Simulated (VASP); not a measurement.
# Sb in VASP: notebook, part 2 of 2

VASP 6.6.1. Earlier steps stand in the parts before.

## (3) Relaxation of the atoms, PBE

INCAR reads:

```
ALGO     = Normal         # electronic algorithm
DIPOL    = 0.5 0.5 0.500
EDIFF    = 1E-6           # SCF threshold, eV
EDIFFG   = -0.01          # ionic threshold
ENCUT    = 520            # plane-wave cutoff, eV
GGA      = PE             # functional
IBRION   = 2              # ionic algorithm
IDIPOL   = 3            
ISIF     = 2              # what is computed and relaxed
ISMEAR   = -1             # smearing method
LASPH    = True           # aspherical terms in the spheres
LCHARG   = False          # write CHGCAR
LDIPOL   = True         
LREAL    = False          # projectors in reciprocal space
LWAVE    = False          # write WAVECAR
NELM     = 60             # most SCF steps
NSW      = 60             # ionic steps
PREC     = Accurate       # precision mode
SIGMA    = 0.1            # smearing width, eV
```

KPOINTS reads:

```
k-points
0
Gamma
  11 11 1
```

POSCAR reads:

```
Sb
1.0
    3.3888387686      0.0000000000      0.0000000000
   -1.6944193843      2.9348204630      0.0000000000
    0.0000000000      0.0000000000     29.8349000000
Sb
6
Direct
    0.1666666665      0.3333333335      0.2681427397
    0.5000000005      0.9999999995      0.3608856437
    0.8333333335      0.6666666665      0.4536285476
    0.1666666665      0.3333333335      0.5463714516
    0.5000000005      0.9999999995      0.6391143563
    0.8333333335      0.6666666665      0.7318572603
```

Potentials or basis: VASP PAW PBE potentials, release 64 (Sb).

On the command line:

```bash
> cat potpaw_PBE.64/Sb/POTCAR > POTCAR
> mpirun -np 1 vasp_std > vasp.out
```

OUTCAR:

```text
EDIFF = 1E-6
   EDIFFG = -0.01
   ENCUT = 520
   GGA = PE
   IBRION = 2
   ISIF = 2
   ISMEAR = -1
   LASPH = True
   LREAL = False
   NELM = 60
   NSW = 60
   PREC = Accurate

 ion  position               nearest neighbor table
   1  0.167  0.333  0.268-   2 3.39   2 3.39   2 3.39
   2  0.500  1.000  0.361-   3 3.39   3 3.39   3 3.39   1 3.39   1 3.39   1 3.39
   3  0.833  0.667  0.454-   2 3.39   2 3.39   2 3.39   4 3.39   4 3.39   4 3.39
   4  0.167  0.333  0.546-   3 3.39   3 3.39   3 3.39   5 3.39   5 3.39   5 3.39
   5  0.500  1.000  0.639-   6 3.39   6 3.39   6 3.39   4 3.39   4 3.39   4 3.39
   6  0.833  0.667  0.732-   5 3.39   5 3.39   5 3.39

  LATTYP: Found a hexagonal cell.
 ALAT       =     3.3888387686
 C/A-ratio  =     8.8038711893

  Lattice vectors:

 A1 = (   3.3888387686,   0.0000000000,   0.0000000000)
 A2 = (  -1.6944193843,   2.9348204630,   0.0000000000)
 A3 = (   0.0000000000,   0.0000000000,  29.8349000000)

Analysis of symmetry for initial positions (statically):
=====================================================================
 Subroutine PRICEL returns:
 Original cell was already a primitive cell.

 Routine SETGRP: Setting up the symmetry group for a
 hexagonal supercell.

[... 289 lines left out ...]

 number of electron      30.0000001 magnetization

------------------------ aborting loop because EDIFF is reached ----------------------------------------
[... 75 lines left out ...]
--------------------------------------- Ionic step       10  -------------------------------------------

 number of electron      30.0000000 magnetization

 dipolmoment           0.000000      0.000000      0.000000 electrons x Angstroem

 Free energy of the ion-electron system (eV)
  ---------------------------------------------------
  ext. energy  EPLUGINS =         0.00000000
  ---------------------------------------------------
  free energy    TOTEN  =       -22.73630711 eV

  energy without entropy =      -22.59446385  energy(sigma->0) =      -22.66538548

 E-fermi :   2.8960     XC(G=0):  -6.0771

 val. band max:        2.8900964336   @ k =   0.1818   0.0909   0.0000
 cond. band min:       2.9121981960   @ k =   0.4545   0.0000   0.0000
 fundamental gap:      0.0221017623
 Fermi energy:         2.8960494931

 k-point     1 :       0.0000    0.0000    0.0000
  band No.  band energies     occupation
      1     -10.0622      2.00000
      2      -9.8549      2.00000
      3      -9.6417      2.00000
      4      -7.6901      2.00000
      5      -7.0663      2.00000
      6      -6.4812      2.00000
[... 341 lines left out ...]
     18       1.8997      1.99991
     19       3.2449      0.05926

------------------------ aborting loop because EDIFF is reached ----------------------------------------

 vacuum level on the upper side and lower side of the slab       (xc-potential included)        -0.008        -0.008

  FORCE on cell =-STRESS in cart. coord.  units (eV):
  Direction    XX          YY          ZZ          XY          YZ          ZX
  --------------------------------------------------------------------------------------
  -------------------------------------------------------------------------------------
  Total        1.5026354      1.5026354     -0.1266046      0.0000000     -0.0000000      0.0000000
  in kB        8.1134797      8.1134797     -0.6836016      0.0000000     -0.0000000      0.0000000
  external PRESSURE =       5.1811193 kB  Pullay stress =       0.0000000 kB
[... 21 lines left out ...]
  FREE ENERGIE OF THE ION-ELECTRON SYSTEM (eV)
  ---------------------------------------------------
  free  energy   TOTEN  =       -22.7363071066 eV

  energy  without entropy=      -22.5944638466  energy(sigma->0) =      -22.66538548

 reached required accuracy - stopping structural energy minimisation

 vacuum level on the upper side and lower side of the slab         6.804         6.804
```

CONTCAR:

```text
Sb
   1.00000000000000
     3.3888387685999999    0.0000000000000000    0.0000000000000000
    -1.6944193842999999    2.9348204629999999    0.0000000000000000
     0.0000000000000000    0.0000000000000000   29.8349000000000011
  Sb
     6
Direct
     0.1666666664999994    0.3333333335000006    0.2725306414676898
     0.5000000005000018    0.9999999994999982    0.3548842077473467
     0.8333333335000006    0.6666666664999994    0.4587069058786892
     0.1666666664999994    0.3333333335000006    0.5412930933213107
     0.5000000005000018    0.9999999994999982    0.6451157922526534
     0.8333333335000006    0.6666666664999994    0.7274693585323100

  0.00000000E+00  0.00000000E+00  0.00000000E+00
  0.00000000E+00  0.00000000E+00  0.00000000E+00
  0.00000000E+00  0.00000000E+00  0.00000000E+00
  0.00000000E+00  0.00000000E+00  0.00000000E+00
  0.00000000E+00  0.00000000E+00  0.00000000E+00
  0.00000000E+00  0.00000000E+00  0.00000000E+00
```

Run time: 14 min. Hardware: 1 thread of Oxide Virtual Turin-like, shared host; peak memory 0.44 GiB.

Results:

| Quantity | Value |
| --- | --- |
| Free energy | -22.7363 eV |
| Energy gained by relaxing | 21.5 meV/atom |
| Ionic steps | 10 |
| Largest force after relaxing | 0.006 eV/Å |

Forces on the atoms (eV/Å):
```
Sb   0.000  0.000  0.003
Sb   0.000  0.000  0.006
Sb   0.000  0.000  0.002
Sb   0.000  0.000 -0.002
Sb   0.000  0.000 -0.006
Sb   0.000  0.000 -0.003
```

Step by step:
```tsv
step	energy change (eV)	largest force (eV/Å)	pressure (GPa)
1	0.0000	0.2753	-0.83
2	-0.0136	0.2536	-0.79
3	-0.0495	0.2015	-0.64
4	-0.1069	0.1396	-0.13
5	0.0009	0.6841	2.16
6	-0.1201	0.1376	0.16
7	-0.1227	0.1299	0.46
8	-0.1229	0.1326	0.38
9	-0.1282	0.0533	0.47
10	-0.1290	0.0063	0.52
```

Final structure:
```
Sb
1.0
     3.38884    0.00000    0.00000
    -1.69442    2.93482    0.00000
     0.00000    0.00000   29.83490
Sb
6
Cartesian
  0.0000 0.9783 8.1309
  0.0000 2.9348 10.5879
  1.6944 1.9565 13.6855
  0.0000 0.9783 16.1494
  0.0000 2.9348 19.2470
  1.6944 1.9565 21.7040
```

Caveat: the highest band isn't always empty, so the run may have too few bands; spin-orbit coupling is left out, which moves the levels of the heavy elements.

A closer look at the VASP input:

There is a warning in the output of one of the VASP runs behind these results (Sb, PBE, 11×11×1 mesh):

```
Your highest band is occupied at some k-points! Unless you are
performing a calculation for an insulator or semiconductor, without
unoccupied bands, you have included TOO FEW BANDS!! Please increase
the parameter NBANDS in file INCAR to ensure that the highest band
is unoccupied at all k-points. It is always recommended to include
a few unoccupied bands to accelerate the convergence of
molecular-dynamics runs (even for insulators or semiconductors),
since the presence of unoccupied bands improves wavefunction
prediction and helps to suppress 'band-crossings'.
```

With 19 bands the highest one wasn't always empty. A run without an empty band can't tell whether further states should be occupied, and if they should, its results are off.

The run was repeated with this line in the INCAR, and nothing else changed:

```
NBANDS = 27
```

The warning no longer appears.

|  | first run | second run |
| --- | --- | --- |
| energy per atom, σ → 0 (eV) | -3.7776 | -3.7774 |
| pressure (GPa) | 0.52 | 0.50 |

Here the values hardly move, which could only be known by checking.

Both runs used VASP 6.6.1, the later one in a build with local bug fixes. The second took 11 min on one core of an Intel Xeon 6975P-C, on a shared host.
